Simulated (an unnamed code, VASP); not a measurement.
# W (100) in two plane-wave programs, part 2 of 2

Aim: how closely do two programs agree when they are given the same cell, functional and k mesh? Of the first pair: The structure shown is the start of the unnamed-code relaxation below; VASP solves that cell, so the two are compared at the walk's first step.

VASP 6.6.1 and the unnamed code.

So far: The starting structure; the unnamed code: relaxation, r2SCAN.

### 3. VASP: single point, r2SCAN, start cell, pair 1

Level of this step: r2SCAN; plane waves and PAW (W) (VASP).

The same cell, functional, mesh and smearing now go to VASP, with its own data sets.

Lines of VASP's logs that name or quote its potential files are left out.

Input file INCAR:

```
SYSTEM = W
PREC = Accurate
ENCUT = 580
EDIFF = 1E-06
NELM = 120
ISMEAR = -1
SIGMA = 0.1
LREAL = .FALSE.
ALGO = Normal
METAGGA = R2SCAN
LASPH = .TRUE.
NBANDS = 21
LORBIT = 11
LWAVE = .FALSE.
LCHARG = .FALSE.
ISIF = 2
LDIPOL = .TRUE.
IDIPOL = 3
DIPOL = 0.5 0.5 0.5
LVHAR = .TRUE.
GGA_COMPAT = .FALSE.
NELMDL = -8
LMIXTAU = .TRUE.
KPAR = 4
```

Input file POSCAR:

```
W
1.0
    3.1600000000      0.0000000000      0.0000000000
    0.0000000000      3.1600000000      0.0000000000
    0.0000000000      0.0000000000     24.3200000000
W
5
Direct
    0.0000000000      0.0000000000      0.3700657895
    0.5000000000      0.5000000000      0.4350328947
    0.0000000000      0.0000000000      0.5000000000
    0.5000000000      0.5000000000      0.5649671053
    0.0000000000      0.0000000000      0.6299342105
```

Input file KPOINTS:

```
Automatic mesh
0
Gamma
10 10 1
0 0 0
```

The projector-augmented-wave data sets are W (PBE family, release 64).

Started as:

```console
> mpirun -np 4 vasp_std
```

Numbers of over 12 decimals in the logs are rounded to 6 here.

Log:

```text
[banner, memory and clock lines left out]
running    4 mpi-ranks, on    1 nodes
 distrk:  each k-point on    1 cores,    4 groups
 distr:  one band on    1 cores,    1 groups

 POSCAR found type information on POSCAR W
 POSCAR found :  1 types and       5 ions
|                                                                             |
|               ----> ADVICE to this user running VASP <----                  |
|                                                                             |
|     You enforced a specific xc type in the INCAR file but a different       |
|     [... a line on the potential file left out ...]
|     I HOPE YOU KNOW WHAT YOU ARE DOING!                                     |
|                                                                             |

 LDA part: xc-table for (None), standard interpolation
 POSCAR, INCAR and KPOINTS ok, starting setup
 FFT: planning ... GRIDC
 FFT: planning ... GRID_SOFT
 FFT: planning ... GRID
 WAVECAR not read
 entering main loop
       N       E                     dE             d eps       ncg     rms          rms(c)
DAV:   1    -0.218522598710E+02   -0.21852E+02   -0.11746E+04   882   0.123E+03
DAV:   2    -0.231760761694E+03   -0.20991E+03   -0.19808E+03  1291   0.248E+02
DAV:   3    -0.252446450512E+03   -0.20686E+02   -0.19585E+02  1085   0.779E+01
DAV:   4    -0.254017788692E+03   -0.15713E+01   -0.14979E+01  1548   0.175E+01
DAV:   5    -0.254063689853E+03   -0.45901E-01   -0.43903E-01  1368   0.279E+00
DAV:   6    -0.254065851754E+03   -0.21619E-02   -0.21414E-02  1567   0.450E-01
DAV:   7    -0.254065991396E+03   -0.13964E-03   -0.13832E-03  1357   0.808E-02
DAV:   8    -0.254066001742E+03   -0.10347E-04   -0.10229E-04  1428   0.160E-02    0.345E+01
DAV:   9    -0.258615368756E+03   -0.45494E+01   -0.33609E+01  1453   0.233E+01    0.221E+01
DAV:  10    -0.265378373699E+03   -0.67630E+01   -0.12861E+02  1518   0.554E+01    0.179E+01
DAV:  11    -0.252168215452E+03    0.13210E+02   -0.87398E+01  1508   0.387E+01    0.386E+00
DAV:  12    -0.253116745718E+03   -0.94853E+00   -0.45788E+00  1386   0.119E+01    0.276E+00
DAV:  13    -0.252879608145E+03    0.23714E+00   -0.38323E-01  1404   0.316E+00    0.169E+00
DAV:  14    -0.252912886343E+03   -0.33278E-01   -0.26515E-02  1266   0.838E-01    0.148E+00
[...]
DAV: 103    -0.251504153761E+03   -0.32543E-05   -0.14696E-06   938   0.776E-03    0.839E-04
DAV: 104    -0.251504078652E+03    0.75109E-04   -0.14257E-05   955   0.290E-02    0.582E-04
DAV: 105    -0.251504100889E+03   -0.22237E-04   -0.20678E-06   714   0.124E-02    0.380E-04
DAV: 106    -0.251504131809E+03   -0.30921E-04   -0.72727E-06   858   0.236E-02    0.310E-04
DAV: 107    -0.251504134192E+03   -0.23822E-05   -0.18386E-07   673   0.328E-03    0.346E-04
DAV: 108    -0.251504132255E+03    0.19366E-05   -0.86776E-08   516   0.247E-03    0.346E-04
DAV: 109    -0.251504117071E+03    0.15184E-04   -0.92457E-07   701   0.931E-03    0.345E-04
DAV: 110    -0.251504116279E+03    0.79156E-06   -0.46679E-08   526   0.226E-03
   1 F= -.25150412E+03 E0= -.25140352E+03  d E =-.201193E+00
```

OUTCAR, selected parts (step 3):

```text
ion  position               nearest neighbor table
   1  0.000  0.000  0.370-   2 2.74   2 2.74   2 2.74   2 2.74   3 3.16
   2  0.500  0.500  0.435-   1 2.74   1 2.74   1 2.74   1 2.74   3 2.74   3 2.74   3 2.74   3 2.74
                             4 3.16
   3  0.000  0.000  0.500-   2 2.74   4 2.74   2 2.74   4 2.74   2 2.74   4 2.74   2 2.74   4 2.74
                             1 3.16   5 3.16
   4  0.500  0.500  0.565-   5 2.74   5 2.74   5 2.74   5 2.74   3 2.74   3 2.74   3 2.74   3 2.74
                             2 3.16
   5  0.000  0.000  0.630-   4 2.74   4 2.74   4 2.74   4 2.74   3 3.16

  LATTYP: Found a simple tetragonal cell.
 ALAT       =     3.1600000000
 C/A-ratio  =     7.6962025316

 Subroutine GETGRP returns: Found 16 space group operations
 (whereof 16 operations were pure point group operations)

The static configuration has the point symmetry D_4h.

 Found     21 irreducible k-points:

   k-points           NKPTS =     21   k-points in BZ     NKDIM =     21   number of bands    NBANDS=     21

   dimension x,y,z NGX =    28 NGY =   28 NGZ =  192
   dimension x,y,z NGXF=    56 NGYF=   56 NGZF=  384

   ENCUT  =  580.0 eV  42.63 Ry    6.53 a.u.   6.21  6.21 47.76*2*pi/ulx,y,z

   NELECT =      30.0000    total number of electrons

 k-points in reciprocal lattice and weights: Automatic mesh
   0.00000000  0.00000000  0.00000000       0.010
   0.10000000  0.00000000  0.00000000       0.040
   0.20000000  0.00000000  0.00000000       0.040
   0.30000000  0.00000000  0.00000000       0.040
   0.40000000  0.00000000  0.00000000       0.040
   0.50000000  0.00000000  0.00000000       0.020
   0.10000000  0.10000000  0.00000000       0.040
   0.20000000  0.10000000  0.00000000       0.080
   0.30000000  0.10000000  0.00000000       0.080
[...]
0.50000000  0.40000000  0.00000000       0.040
   0.50000000  0.50000000  0.00000000       0.010

 dipolmoment           0.000000      0.000000      0.000000 electrons x Angstroem

 average (electrostatic) potential at core
       1 -51.5808       2 -51.3907       3 -51.5797       4 -51.3907       5 -51.5808

 E-fermi :  -0.3000

 k-point     1 :       0.0000    0.0000    0.0000
  band No.  band energies     occupation
    ...
     14      -0.6047      1.90931
     15      -0.4795      1.71487
     16      -0.4680      1.68576
     17      -0.1917      0.50586
     18      -0.1917      0.50586
     19       0.0915      0.03910
     20       1.4855      0.00000
     21       1.5071      0.00000

 k-point     2 :       0.1000    0.0000    0.0000
  band No.  band energies     occupation
    ...
     13      -0.9381      1.99662
     14      -0.7034      1.96519
     15      -0.6980      1.96329
     16      -0.4050      1.48136
     17      -0.2507      0.75804
     18       0.4650      0.00095
     19       0.6810      0.00011
     20       0.7653      0.00005
     21       1.1846      0.00000

 k-point     3 :       0.2000    0.0000    0.0000
  band No.  band energies     occupation
    ...
     11      -1.9303      2.00000
     12      -1.1515      1.99960
     13      -1.1430      1.99956
     14      -1.0026      1.99822
     15      -0.9426      1.99677
     16       0.0750      0.04592
     17       0.2947      0.00521
     18       0.5228      0.00053
     19       0.9061      0.00001
     20       1.0234      0.00000
    ...

  Total      -10.0625091    -10.0625091     -7.1042581      0.0000000      0.0000000      0.0000000
  in kB      -66.3864025    -66.3864025    -46.8696357      0.0000000      0.0000000      0.0000000
  external PRESSURE =     -59.8808136 kB  Pullay stress =       0.0000000 kB

  energy-cutoff  :      580.00
  volume of cell :      242.85
      direct lattice vectors                 reciprocal lattice vectors
     3.160000000  0.000000000  0.000000000     0.316455696  0.000000000  0.000000000
     0.000000000  3.160000000  0.000000000     0.000000000  0.316455696  0.000000000
     0.000000000  0.000000000 24.320000000     0.000000000  0.000000000  0.041118421

 POSITION                                       TOTAL-FORCE (eV/Angst)
 -----------------------------------------------------------------------------------
      0.00000      0.00000      9.00000         0.000000     -0.000000      2.012768
      1.58000      1.58000     10.58000        -0.000000      0.000000     -1.779725
      0.00000      0.00000     12.16000        -0.000000      0.000000      0.000000
      1.58000      1.58000     13.74000        -0.000000     -0.000000      1.779725
      0.00000      0.00000     15.32000        -0.000000     -0.000000     -2.012768
 -----------------------------------------------------------------------------------
    total drift:                               -0.000000      0.000000      0.000000

  FREE ENERGIE OF THE ION-ELECTRON SYSTEM (eV)
  ---------------------------------------------------
  free  energy   TOTEN  =      -251.5041162790 eV

  energy  without entropy=     -251.3029233027  energy(sigma->0) =     -251.40351979

 vacuum level on the upper side and lower side of the slab         3.930         3.930

 total charge
# of ion       s       p       d       tot
------------------------------------------
    1        0.598   0.405   3.982   4.984
    2        0.655   0.701   4.158   5.515
    3        0.652   0.718   4.164   5.535
    4        0.655   0.701   4.158   5.515
    5        0.598   0.405   3.982   4.984
--------------------------------------------------
tot          3.159   2.931  20.443  26.533

[... 3 further parts left out ...]
```

### 4. Differences

Known differences besides the potentials themselves: VASP keeps PBE cores, the unnamed code makes them for the functional; the data sets hold 70 valence electrons in the unnamed code (on its default PAW (the set named soft_2) files) and 30 in VASP; the cutoff is 500 eV in the unnamed code and 580 eV in VASP. Total energies have different zeros and are not compared.

Forces (eV/Å; atoms numbered as in POSCAR):

| atom | unnamed code x, y, z | VASP x, y, z |
| --- | --- | --- |
| W1 | 0.000, 0.000, 1.766 | 0.000, 0.000, 2.013 |
| W2 | 0.000, 0.000, -1.765 | 0.000, 0.000, -1.780 |
| W3 | 0.000, 0.000, 0.000 | 0.000, 0.000, 0.000 |
| W4 | 0.000, 0.000, 1.765 | 0.000, 0.000, 1.780 |
| W5 | 0.000, 0.000, -1.766 | 0.000, 0.000, -2.013 |

The forces differ by 90 meV/Å r.m.s., which is 9.2 % of the r.m.s. force of 0.981 eV/Å (both taken over all components). Where the cell holds vacuum, a pressure given here is an average over it and none of the material.

### 5. What the set-up changes

Further runs change the set-up of one program: the unnamed code's method, potentials or start, or VASP's data sets, cutoff or form of LDA. The table gives that difference for each run.

| run | r.m.s. force difference (meV/Å) |
| --- | --- |
| as above | 90 |
| VASP with the data sets W_sv and a cutoff of 440 eV | 24 |

### 6. The unnamed code: relaxation, r2SCAN

This run makes the geometry at which the two programs are then compared.

The structure compared here is the end of the unnamed-code relaxation.

This is the run of step 2 again, met here at its other cell.

### 7. VASP: single point, r2SCAN, relaxed atoms in a fixed cell, pair 2

The same cell, functional, mesh and smearing now go to VASP, with its own data sets.

INCAR: that of step 3 with these lines changed.

```diff
@@ -4,3 +4,3 @@
 EDIFF = 1E-06
-NELM = 120
+NELM = 300
 ISMEAR = -1
@@ -18,3 +18,3 @@
 IDIPOL = 3
-DIPOL = 0.5 0.5 0.5
+DIPOL = 0.5 0.5 0.499
 LVHAR = .TRUE.
@@ -24 +24,3 @@
 KPAR = 4
+AMIX = 0.1
+BMIX = 1E-04
```

Input file POSCAR:

```
W
1.0
    3.1600000000      0.0000000000      0.0000000000
    0.0000000000      3.1600000000      0.0000000000
    0.0000000000      0.0000000000     24.3200000000
W
5
Direct
    0.0000000000      0.0000000000      0.3700657895
    0.5000000000      0.5000000000      0.4350328947
    0.0000000000      0.0000000000      0.4990295948
    0.5000000000      0.5000000000      0.5663558306
    0.0000000000      0.0000000000      0.6238581360
```

KPOINTS is that of step 3.

Started as:

```console
> mpirun -np 4 vasp_std
```

Log:

```text
[banner, memory and clock lines left out]
running    4 mpi-ranks, on    1 nodes
[...]
[... a notice as in an earlier step ...]

 LDA part: xc-table for (None), standard interpolation
 POSCAR, INCAR and KPOINTS ok, starting setup
[...]
entering main loop
       N       E                     dE             d eps       ncg     rms          rms(c)
DAV:   1    -0.184676615669E+02   -0.18468E+02   -0.11762E+04   882   0.123E+03
DAV:   2    -0.232311664119E+03   -0.21384E+03   -0.20317E+03  1339   0.250E+02
DAV:   3    -0.252832841643E+03   -0.20521E+02   -0.19539E+02  1087   0.782E+01
DAV:   4    -0.254151423802E+03   -0.13186E+01   -0.12603E+01  1564   0.167E+01
[...]
DAV:  30    -0.251723769820E+03   -0.16045E-04   -0.80581E-06  1060   0.176E-02    0.812E-03
DAV:  31    -0.251723767950E+03    0.18700E-05   -0.13062E-06   744   0.588E-03    0.335E-03
DAV:  32    -0.251723768437E+03   -0.48692E-06   -0.51067E-07   636   0.439E-03
   1 F= -.25172377E+03 E0= -.25162983E+03  d E =-.187879E+00
```

Hardware: 4 MPI ranks of Intel Xeon 6975P-C (Granite Rapids), shared host.

From OUTCAR (step 7):

```text
  Total       -7.4032190     -7.4032190     -3.9649853      0.0000000      0.0000000     -0.0000000
  in kB      -48.8420007    -48.8420007    -26.1585956      0.0000000      0.0000000     -0.0000000
  external PRESSURE =     -41.2808656 kB  Pullay stress =       0.0000000 kB

 POSITION                                       TOTAL-FORCE (eV/Angst)
 -----------------------------------------------------------------------------------
      0.00000      0.00000      9.00000         0.000000      0.000000      1.761427
      1.58000      1.58000     10.58000         0.000000     -0.000000     -1.507819
      0.00000      0.00000     12.13640        -0.000000     -0.000000     -0.056029
      1.58000      1.58000     13.77377        -0.000000      0.000000      0.136042
      0.00000      0.00000     15.17223         0.000000      0.000000     -0.333622
 -----------------------------------------------------------------------------------
    total drift:                                0.000000      0.000000     -0.000024

  FREE ENERGIE OF THE ION-ELECTRON SYSTEM (eV)
  ---------------------------------------------------
  free  energy   TOTEN  =      -251.7237684370 eV

  energy  without entropy=     -251.5358892174  energy(sigma->0) =     -251.62982883

[... 2 parts as in an earlier step ...]

[... 1 further part left out ...]
[key lines of the parts left out:]
E-fermi :  -0.2723
```

### 8. Differences

What differs besides the data sets and the points named for the pairs above, as far as they apply: the data sets hold 70 valence electrons in the unnamed code (on its default PAW (the set named soft_2) files) and 30 in VASP. Total energies have different zeros and are not compared.

Compared:

| quantity | unnamed code | VASP | difference |
| --- | --- | --- | --- |
| work function, lower of the two faces (eV) | 4.10 | 4.12 | -0.02 |
| work function, higher of the two faces (eV) | 4.23 | 4.25 | -0.02 |

Forces (eV/Å; atoms numbered as in POSCAR):

| atom | unnamed code x, y, z | VASP x, y, z |
| --- | --- | --- |
| W1 | 0.000, 0.000, 1.514 | 0.000, 0.000, 1.761 |
| W2 | 0.000, 0.000, -1.507 | 0.000, 0.000, -1.508 |
| W3 | 0.000, 0.000, -0.002 | 0.000, 0.000, -0.056 |
| W4 | 0.000, 0.000, 0.002 | 0.000, 0.000, 0.136 |
| W5 | 0.000, 0.000, -0.007 | 0.000, 0.000, -0.334 |

The forces differ by 112 meV/Å r.m.s., which is 18.5 % of the r.m.s. force of 0.606 eV/Å (both taken over all components). Where the cell holds vacuum, a pressure given here is an average over it and none of the material.

### 9. Results

| Item | Value |
| --- | --- |
| r.m.s. force difference (single point, r2SCAN, start cell, pair 1) | 9.2 % of the r.m.s. force |
| r.m.s. force difference (single point, r2SCAN, relaxed atoms in a fixed cell, pair 2) | 19 % of the r.m.s. force |

What this shows: The r.m.s. force difference is 19 % of the r.m.s. force (single point, r2SCAN, relaxed atoms in a fixed cell, pair 2), beyond the 3 % picked in this series as the mark of a large difference. The data sets hold unlike numbers of valence electrons (70 in the unnamed code and 30 in VASP), so part of the differences may come from the potentials. Single point, r2SCAN, start cell, pair 1, VASP with the data sets W_sv and a cutoff of 440 eV: r.m.s. force difference goes from 90 to 24 meV/Å. What causes the difference of the single point, r2SCAN, relaxed atoms in a fixed cell, pair 2 pair stays open here. VASP runs on this material, other cells and data sets included, that failed, at least at their first try: single point, r2SCAN (not converged). How closely two codes agree says nothing of how well the functional describes the real material.

[Lines on the potential files, build, host, timing and source positions are cut from VASP's logs without a mark.]

[Logs are printed without paths, hosts, clocks, repeated set-up lines and the standing remarks that a program may print on its own settings, such as how far it seeks lower states.]

[Hosts, paths, dates, database ids (printed as entryN), source tags and the programs' standing remarks are cut or masked in the printed files.]

[VASP runs that did not converge can be left out without a line of their own.]
